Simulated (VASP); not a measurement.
# ZrS2: G0W0 gap of a sheet against vacuum, part 4 of 5 (continued)

How does the G0W0 gap of a single sheet of ZrS2 depend on the vacuum between its repeats?

VASP 6.6.1, plane waves and PAW; the level of theory is named at each step.

So far, quasiparticle gap on the mesh (eV): step 5 (G0W0, box 11 Å, bands in the sums 312) 2.87. Also gap on the k-mesh (eV): step 4 (empty bands, box 11 Å) 1.41; step 6 (ground state with more vacuum, box 12.5 Å, height 12.5) 1.41.

## (9) Ground state with more vacuum, box 14 Å, height 14

This step: PBE; plane waves and PAW (Zr_sv_GW, S_GW) (VASP 6.6.1).

The cell is made 14 Å high around the same sheet, and the chain is run again; the band count grows with the volume, so that the sums reach the same energy.

The input, INCAR:

```
SYSTEM = ZrS2
PREC = Accurate
ENCUT = 370
EDIFF = 1E-08
NELM = 100
ISMEAR = 0
SIGMA = 0.01
LREAL = .FALSE.
ALGO = Normal
GGA = PE
NBANDS = 18
LASPH = .TRUE.
LORBIT = 11
LWAVE = .TRUE.
LCHARG = .FALSE.
KPAR = 8
```

The input, POSCAR:

```
ZrS2
1.0
    4.0833875000      0.0000000000      0.0000000000
   -2.0416937500      3.5363173085      0.0000000000
    0.0000000000      0.0000000000     14.0000000000
Zr S
1 2
Direct
    0.0000000000      0.0000000000      0.5000000000
    0.3333333333      0.6666666667      0.5886437158
    0.6666666667      0.3333333333      0.4113562842
```

KPOINTS is that of step 8.

The run is started by

```bash
mpirun -np 8 vasp_std
```

The program printed:

```text
[... set-up lines as in an earlier step ...]
 entering main loop
       N       E                     dE             d eps       ncg     rms          rms(c)
DAV:   1     0.179102681073E+03    0.17910E+03   -0.90911E+03   512   0.794E+02
DAV:   2    -0.798701500079E+01   -0.18709E+03   -0.18249E+03   708   0.259E+02
DAV:   3    -0.269064778879E+02   -0.18919E+02   -0.18886E+02   562   0.839E+01
DAV:   4    -0.273677263657E+02   -0.46125E+00   -0.46094E+00   830   0.167E+01
[...]
DAV:  19    -0.225630781786E+02   -0.10479E-05   -0.44177E-08   530   0.950E-04    0.112E-04
DAV:  20    -0.225630782560E+02   -0.77329E-07   -0.42281E-09   526   0.405E-04    0.630E-05
DAV:  21    -0.225630782629E+02   -0.69731E-08   -0.12691E-09   436   0.292E-04
   1 F= -.22563078E+02 E0= -.22563078E+02  d E =-.944018E-99
 writing wavefunctions
```

Run time: 26 s. Hardware: 8 MPI ranks; peak memory 2.4 GiB; 2.9 min of CPU time.

OUTCAR, selected parts (step 9):

```text
  Total       -5.6218453     -5.6218453     -0.0402015      0.0000000      0.0000000      0.0000000
  in kB      -44.5542991    -44.5542991     -0.3186051      0.0000000      0.0000000      0.0000000
  external PRESSURE =     -29.8090678 kB  Pullay stress =       0.0000000 kB

 POSITION                                       TOTAL-FORCE (eV/Angst)
 -----------------------------------------------------------------------------------
      0.00000      0.00000      7.00000         0.000000      0.000000      0.000000
     -0.00000      2.35754      8.24101         0.000000      0.000000      0.002380
      2.04169      1.17877      5.75899        -0.000000     -0.000000     -0.002380
 -----------------------------------------------------------------------------------
    total drift:                                0.000000     -0.000000      0.000000

  FREE ENERGIE OF THE ION-ELECTRON SYSTEM (eV)
  ---------------------------------------------------
  free  energy   TOTEN  =       -22.5630782629 eV

  energy  without entropy=      -22.5630782629  energy(sigma->0) =      -22.56307826

[... 1 part as in an earlier step ...]

[... 2 further parts left out ...]
[key lines of the parts left out:]
E-fermi :  -2.5626
```

## (10) Empty bands, box 14 Å, height 14

The empty bands are made again, for the run that follows.

The input, INCAR:

```
SYSTEM = ZrS2
PREC = Accurate
ENCUT = 370
ISMEAR = 0
SIGMA = 0.01
LREAL = .FALSE.
GGA = PE
NBANDS = 392
LASPH = .TRUE.
ALGO = Exact
NELM = 1
LWAVE = .TRUE.
LCHARG = .FALSE.
LOPTICS = .TRUE.
NEDOS = 1000
CSHIFT = 0.1
```

POSCAR is that of step 9.

KPOINTS is that of step 9.

The run is started by

```bash
mpirun -np 8 vasp_std
```

The program printed:

```text
[banner, memory and clock lines left out]
running    8 mpi-ranks, on    1 nodes
[...]
[... a notice as in an earlier step ...]

 LDA part: xc-table for (Slater+PW92), standard interpolation
 found WAVECAR, reading the header
  number of bands has changed, file:    18 present:   392
  trying to continue reading WAVECAR, but it might fail
 POSCAR, INCAR and KPOINTS ok, starting setup
[...]
reading WAVECAR
 random initialization beyond band           18
 the WAVECAR file was read successfully
 initial charge from wavefunction
 entering main loop
       N       E                     dE             d eps       ncg     rms          rms(c)
DIA:   1    -0.225630782670E+02   -0.22563E+02    0.00000E+00     0   0.000E+00
   1 F= -.22563078E+02 E0= -.22563078E+02  d E =-.585163E-34
 writing wavefunctions
 optical routines
 imaginary and real dielectric function
 recalculating local potential from charge density
 direction            1
 direction            2
 direction            3
```

Elapsed: 3.8 min, on 8 MPI ranks; peak memory 4.7 GiB; 30 min of CPU time.

Parts of OUTCAR (step 10):

```text
  Total       -5.6218748     -5.6218748     -0.0403454      0.0000000     -0.0000000      0.0000000
  in kB      -44.5545332    -44.5545332     -0.3197461      0.0000000     -0.0000000      0.0000000
  external PRESSURE =     -29.8096041 kB  Pullay stress =       0.0000000 kB

 POSITION                                       TOTAL-FORCE (eV/Angst)
 -----------------------------------------------------------------------------------
      0.00000      0.00000      7.00000         0.000000      0.000000      0.000000
     -0.00000      2.35754      8.24101        -0.000000     -0.000000      0.002383
      2.04169      1.17877      5.75899         0.000000      0.000000     -0.002383
 -----------------------------------------------------------------------------------
    total drift:                                0.000000     -0.000000      0.000000

  FREE ENERGIE OF THE ION-ELECTRON SYSTEM (eV)
  ---------------------------------------------------
  free  energy   TOTEN  =       -22.5630782670 eV

  energy  without entropy=      -22.5630782670  energy(sigma->0) =      -22.56307827

[... 1 part as in an earlier step ...]

[... 2 further parts left out ...]
[key lines of the parts left out:]
E-fermi :  -2.6267
```

WAVECAR now holds 392 bands for 24 electrons.

## (11) G0W0, box 14 Å, bands in the sums 392, height 14

This step: G0W0 on PBE; plane waves and PAW (Zr_sv_GW, S_GW) (VASP 6.6.1).

The input, INCAR:

```
SYSTEM = ZrS2
PREC = Accurate
ENCUT = 370
ISMEAR = 0
SIGMA = 0.01
LREAL = .FALSE.
GGA = PE
NBANDS = 392
LASPH = .TRUE.
ALGO = EVGW0
NELMGW = 1
ENCUTGW = 90
NOMEGA = 48
PRECFOCK = Fast
NBANDSGW = 24
LWAVE = .FALSE.
LCHARG = .FALSE.
```

POSCAR is that of step 10.

KPOINTS is that of step 10.

The run is started by

```bash
mpirun -np 8 vasp_std
```

The program printed:

```text
[banner, memory and clock lines left out]
running    8 mpi-ranks, on    1 nodes
[...]
[... a notice as in an earlier step ...]

 [... a notice as in an earlier step ...]

 LDA part: xc-table for (Slater+PW92), standard interpolation
 found WAVECAR, reading the header
 POSCAR, INCAR and KPOINTS ok, starting setup
[...]
reading WAVECAR
 the WAVECAR file was read successfully
 initial charge from wavefunction
 available memory per node:     56.26 GB, setting MAXMEM to     57607

 The Fermi energy was updated, please check that it is located mid-gap
 values below the HOMO (VB) or above the LUMO (CB) will cause erroneous energies
 E-fermi :  -2.0050

 calculate exact exchange contribution
 the WAVEDER file was read successfully
 [... a notice as in an earlier step ...]

energies w=
    0.000    0.000    0.726    0.000    1.450    0.000    2.167    0.000
    2.877    0.000    3.577    0.000    4.265    0.000    4.942    0.000
    5.606    0.000    6.258    0.000    6.898    0.000    7.528    0.000
[...]
total number of BLAS operations      15615.65 Gflops
NQ=   8    0.3333    0.1111    0.0000,
|.........|.........|.........|.........|.........|.........|.........|.........
 performed      15108000 updates of chi_q(r,r)
 total number of BLAS operations      18383.18 Gflops
NQ=   9    0.4444    0.1111    0.0000,
|.........|.........|.........|.........|.........|.........|.........|.........
 performed      17032000 updates of chi_q(r,r)
 total number of BLAS operations      20821.50 Gflops
NQ=  10    0.2222    0.2222    0.0000,
|.........|.........|.........|.........|.........|.........|.........|.........
 performed      18956000 updates of chi_q(r,r)
 total number of BLAS operations      23198.94 Gflops
NQ=  11    0.3333    0.2222    0.0000,
|.........|.........|.........|.........|.........|.........|.........|.........
 performed      21218000 updates of chi_q(r,r)
 total number of BLAS operations      26052.06 Gflops
NQ=  12    0.3333    0.3333    0.0000,
|.........|.........|.........|.........|.........|.........|.........|.........
 performed      22389000 updates of chi_q(r,r)
 total number of BLAS operations      27544.07 Gflops
 resolving degeneracies of screened two electron integrals

 calculate QP shifts <psi_nk| G(iteration)W_0 |psi_nk>: iteration 1
 entering main loop
```

Run time: 11 min. Hardware: 8 MPI ranks; peak memory 5.1 GiB.

Parts of OUTCAR (step 11):

```text
 QP shifts <psi_nk| G(iteration)W_0 |psi_nk>: iteration 1
 for sc-GW calculations column KS-energies equals QP-energies in previous step
 and V_xc(KS)=  KS-energies - (<T + V_ion + V_H > + <T+V_H+V_ion>^1  + <V_x>^1)
 k-point   1 :       0.0000    0.0000    0.0000
  band No.  KS-energies  QP-energies   sigma(KS)   V_xc(KS)     V^pw_x(r,r')   Z            occupation Imag(sigma)
    ...
      9      -5.5162      -6.3028     -12.9719     -11.8755     -15.5124       0.7174       2.0000       0.6230
     10      -3.0383      -3.7612     -12.9076     -11.9102     -14.6039       0.7249       2.0000       0.3242
     11      -2.9994      -3.6343     -14.1570     -13.2895     -15.6493       0.7319       2.0000       0.2536
     12      -2.9994      -3.6343     -14.1570     -13.2895     -15.6493       0.7319       2.0000       0.2536
     13      -1.2989      -0.4099     -12.2865     -13.5041      -8.0074       0.7302       0.0000      -0.3450
     14      -1.2989      -0.4099     -12.2865     -13.5041      -8.0074       0.7302       0.0000      -0.3450
     15      -0.0909       0.7586     -11.7735     -12.9569      -7.0540       0.7179       0.0000      -0.4767
     16       2.4790       3.5763     -13.4482     -14.9534      -9.1489       0.7290       0.0000      -0.4928
    ...

[... 1 part as in an earlier step ...]

[... 2 further parts left out ...]
[key lines of the parts left out:]
E-fermi :  -2.0050
```

The gap is now 2.956 eV, +84 meV against the lowest cell. Of the change against the lowest cell, +1 meV is already in the starting gap. The sheet keeps a typed, unrelaxed lattice constant, and the Coulomb interaction between its repeats isn't cut. Spin-orbit coupling is left out. VASP warns that the automatic setting of its frequency mesh failed and advises more k points, so the value is in doubt.

## (12) Ground state with more vacuum, box 18 Å, height 18

This step: PBE; plane waves and PAW (Zr_sv_GW, S_GW) (VASP 6.6.1).

The cell is made 18 Å high around the same sheet, and the chain is run again; the band count grows with the volume, so that the sums reach the same energy.

The input, INCAR:

```
SYSTEM = ZrS2
PREC = Accurate
ENCUT = 370
EDIFF = 1E-08
NELM = 100
ISMEAR = 0
SIGMA = 0.01
LREAL = .FALSE.
ALGO = Normal
GGA = PE
NBANDS = 18
LASPH = .TRUE.
LORBIT = 11
LWAVE = .TRUE.
LCHARG = .FALSE.
KPAR = 8
```

The input, POSCAR:

```
ZrS2
1.0
    4.0833875000      0.0000000000      0.0000000000
   -2.0416937500      3.5363173085      0.0000000000
    0.0000000000      0.0000000000     18.0000000000
Zr S
1 2
Direct
    0.0000000000      0.0000000000      0.5000000000
    0.3333333333      0.6666666667      0.5689451123
    0.6666666667      0.3333333333      0.4310548877
```

KPOINTS is that of step 11.

The run is started by

```bash
mpirun -np 8 vasp_std
```

The program printed:

```text
[... set-up lines as in an earlier step ...]
 entering main loop
       N       E                     dE             d eps       ncg     rms          rms(c)
DAV:   1     0.190915289461E+03    0.19092E+03   -0.85378E+03   512   0.763E+02
DAV:   2    -0.524335368984E+01   -0.19616E+03   -0.19295E+03   690   0.248E+02
DAV:   3    -0.268681509432E+02   -0.21625E+02   -0.21592E+02   582   0.887E+01
DAV:   4    -0.273685303792E+02   -0.50038E+00   -0.49994E+00   824   0.172E+01
[...]
DAV:  22    -0.225633276475E+02   -0.57405E-07   -0.19037E-09   518   0.300E-04    0.307E-05
DAV:  23    -0.225633277026E+02   -0.55093E-07   -0.20342E-09   448   0.184E-04    0.298E-05
DAV:  24    -0.225633277070E+02   -0.43933E-08   -0.28025E-10   390   0.116E-04
   1 F= -.22563328E+02 E0= -.22563328E+02  d E =-.154813E-91
 writing wavefunctions
```

Run time: 42 s. Hardware: 8 MPI ranks; peak memory 2.9 GiB.

From OUTCAR (step 12):

```text
  Total       -5.6218355     -5.6218355     -0.0399336      0.0000000     -0.0000000      0.0000000
  in kB      -34.6532834    -34.6532834     -0.2461526      0.0000000     -0.0000000      0.0000000
  external PRESSURE =     -23.1842398 kB  Pullay stress =       0.0000000 kB

 POSITION                                       TOTAL-FORCE (eV/Angst)
 -----------------------------------------------------------------------------------
      0.00000      0.00000      9.00000        -0.000000      0.000000      0.000000
     -0.00000      2.35754     10.24101         0.000000     -0.000000      0.002489
      2.04169      1.17877      7.75899        -0.000000      0.000000     -0.002489
 -----------------------------------------------------------------------------------
    total drift:                               -0.000000      0.000000      0.000000

  FREE ENERGIE OF THE ION-ELECTRON SYSTEM (eV)
  ---------------------------------------------------
  free  energy   TOTEN  =       -22.5633277070 eV

  energy  without entropy=      -22.5633277070  energy(sigma->0) =      -22.56332771

[... 1 part as in an earlier step ...]

[... 2 further parts left out ...]
[key lines of the parts left out:]
E-fermi :  -3.4092
```

## (13) Empty bands, box 18 Å, height 18

The empty bands are made again, for the run that follows.

The input, INCAR:

```
SYSTEM = ZrS2
PREC = Accurate
ENCUT = 370
ISMEAR = 0
SIGMA = 0.01
LREAL = .FALSE.
GGA = PE
NBANDS = 504
LASPH = .TRUE.
ALGO = Exact
NELM = 1
LWAVE = .TRUE.
LCHARG = .FALSE.
LOPTICS = .TRUE.
NEDOS = 1000
CSHIFT = 0.1
```

POSCAR is that of step 12.

KPOINTS is that of step 12.

The run is started by

```bash
mpirun -np 8 vasp_std
```

The program printed:

```text
[banner, memory and clock lines left out]
running    8 mpi-ranks, on    1 nodes
[...]
[... a notice as in an earlier step ...]

 LDA part: xc-table for (Slater+PW92), standard interpolation
 found WAVECAR, reading the header
  number of bands has changed, file:    18 present:   504
  trying to continue reading WAVECAR, but it might fail
 POSCAR, INCAR and KPOINTS ok, starting setup
[...]
reading WAVECAR
 random initialization beyond band           18
 the WAVECAR file was read successfully
 initial charge from wavefunction
 entering main loop
       N       E                     dE             d eps       ncg     rms          rms(c)
DIA:   1    -0.225633277077E+02   -0.22563E+02    0.00000E+00     0   0.000E+00
   1 F= -.22563328E+02 E0= -.22563328E+02  d E =-.992665E-14
 writing wavefunctions
 optical routines
 imaginary and real dielectric function
 recalculating local potential from charge density
 direction            1
 direction            2
 direction            3
```

It took 9.1 min on 8 MPI ranks; peak memory 6.7 GiB.

Parts of OUTCAR (step 13):

```text
  Total       -5.6217989     -5.6217989     -0.0398206      0.0000000      0.0000000      0.0000000
  in kB      -34.6530574    -34.6530574     -0.2454560      0.0000000      0.0000000      0.0000000
  external PRESSURE =     -23.1838570 kB  Pullay stress =       0.0000000 kB

 POSITION                                       TOTAL-FORCE (eV/Angst)
 -----------------------------------------------------------------------------------
      0.00000      0.00000      9.00000        -0.000000      0.000000      0.000000
     -0.00000      2.35754     10.24101         0.000000      0.000000      0.002484
      2.04169      1.17877      7.75899        -0.000000     -0.000000     -0.002484
 -----------------------------------------------------------------------------------
    total drift:                                0.000000      0.000000      0.000000

  FREE ENERGIE OF THE ION-ELECTRON SYSTEM (eV)
  ---------------------------------------------------
  free  energy   TOTEN  =       -22.5633277077 eV

  energy  without entropy=      -22.5633277077  energy(sigma->0) =      -22.56332771

[... 1 part as in an earlier step ...]

[... 2 further parts left out ...]
[key lines of the parts left out:]
E-fermi :  -3.5024
```

WAVECAR now holds 504 bands for 24 electrons.

## Correction: the frequency grid was too coarse

Step 8, named below, is in an earlier part.

The log of the run of step 11 flags a fault:

```text
|     Automatic setting of frequency mesh for GW failed. Frequency mesh       |
|     properly not suitable for determining QP energies. Consider             |
|     increasing number of kpoints.                                           |
```

NOMEGA = 48 has to cover frequencies up to 153 eV, and near 10 eV its points are 0.60 eV apart. Its first step, 0.73 eV, is too large beside a starting gap of 1.41 eV. The warning suggests more k points, but the grid itself can be refined on the same mesh. A coarse grid also brings a wide broadening, because the default CSHIFT goes as OMEGAMAX/NOMEGA, and that shifts the quasiparticle levels.

The rerun takes more frequencies, sets the end of the grid's dense part (OMEGAMAX), and fixes CSHIFT so that grid and broadening can be tested one at a time. After a fresh ground state and empty bands, the GW step runs with these changes:

```diff
-NOMEGA = 48
+NOMEGA = 384
+MAXMEM = 1400
+OMEGAMAX = 30
+CSHIFT = 0.2
```

MAXMEM only caps each rank's memory. One finer run alone wouldn't show convergence, so it is part of a series:

| run | NOMEGA | OMEGAMAX (eV) | CSHIFT (eV) | spacing near 10 eV (eV) | grid warning | gap (eV) | wall time |
| --- | --- | --- | --- | --- | --- | --- | --- |
| first run | 48 | default | default | 0.60 | yes | 2.956 | 11 min |
| the same again | 48 | default | default | 0.60 | yes | 2.956 | 6.4 min |
| test | 192 | 30 | 0.4 | 0.29 | no | 2.731 | 8.2 min |
| test | 192 | 30 | 0.2 | 0.29 | no | 2.699 | 8.8 min |
| rerun | 384 | 30 | 0.2 | 0.14 | no | 2.705 | 11 min |

Doubling the grid from 192 to 384 points moves the gap by 7 meV, and the warning is gone. Halving the broadening from 0.4 to 0.2 eV moves it by 33 meV. So the frequency integration is now good to about 0.03 eV. Differences are taken before rounding. The first run was on 8 MPI ranks of Intel Xeon Platinum 8488C (Sapphire Rapids), shared host. The new runs used another build of VASP 6.6.1, on 14 MPI ranks of AMD EPYC (Zen 4) in a virtual machine, shared host.

Each of these GW runs was repeated in this way:

| run | first gap (eV) | rerun (eV) | change (eV) | NOMEGA | last doubling (eV) | wall time, on various hosts |
| --- | --- | --- | --- | --- | --- | --- |
| G0W0 on PBE, 312 bands, third cell vector 11.000 Å | 2.872 | 2.648 | -0.224 | 48 → 384 | +0.006 | 7.2 min (8 ranks) → 5.5 min (13 ranks) |
| G0W0 on PBE, 352 bands, third cell vector 12.500 Å (step 8) | 2.917 | 2.678 | -0.239 | 48 → 384 | +0.006 | 10 min (8 ranks) → 5.3 min (16 ranks) |
| G0W0 on PBE, 392 bands, third cell vector 14.000 Å (step 11) | 2.956 | 2.705 | -0.251 | 48 → 384 | +0.007 | 11 min (8 ranks) → 11 min (14 ranks) |

The coarse grids put every gap too high, by 0.22 to 0.25 eV. The reruns' values replace them. Differences between these gaps change by up to 0.027 eV. Anything else that rests on VASP's first quasiparticle levels still carries the first grid's error. The reruns keep the bands, response cutoff and k mesh of the first, so they say nothing about convergence in those.

(Part 4 of 5 ends here.)

[Lines on the potential files, build, host, timing and source positions are cut from VASP's logs without a mark.]

[Logs are printed without paths, hosts, clocks, repeated set-up lines and the standing remarks that a program may print on its own settings, such as how far it seeks lower states.]

[Hosts, paths, dates, database ids (printed as entryN), source tags and the programs' standing remarks are cut or masked in the printed files.]

[Pressures printed for these runs are not shown converged in the cutoff: they can be off by several GPa and have the wrong sign.]

[In band tables of VASP the shares of atoms and orbitals are scaled to a sum of 1 inside the atoms' spheres.]
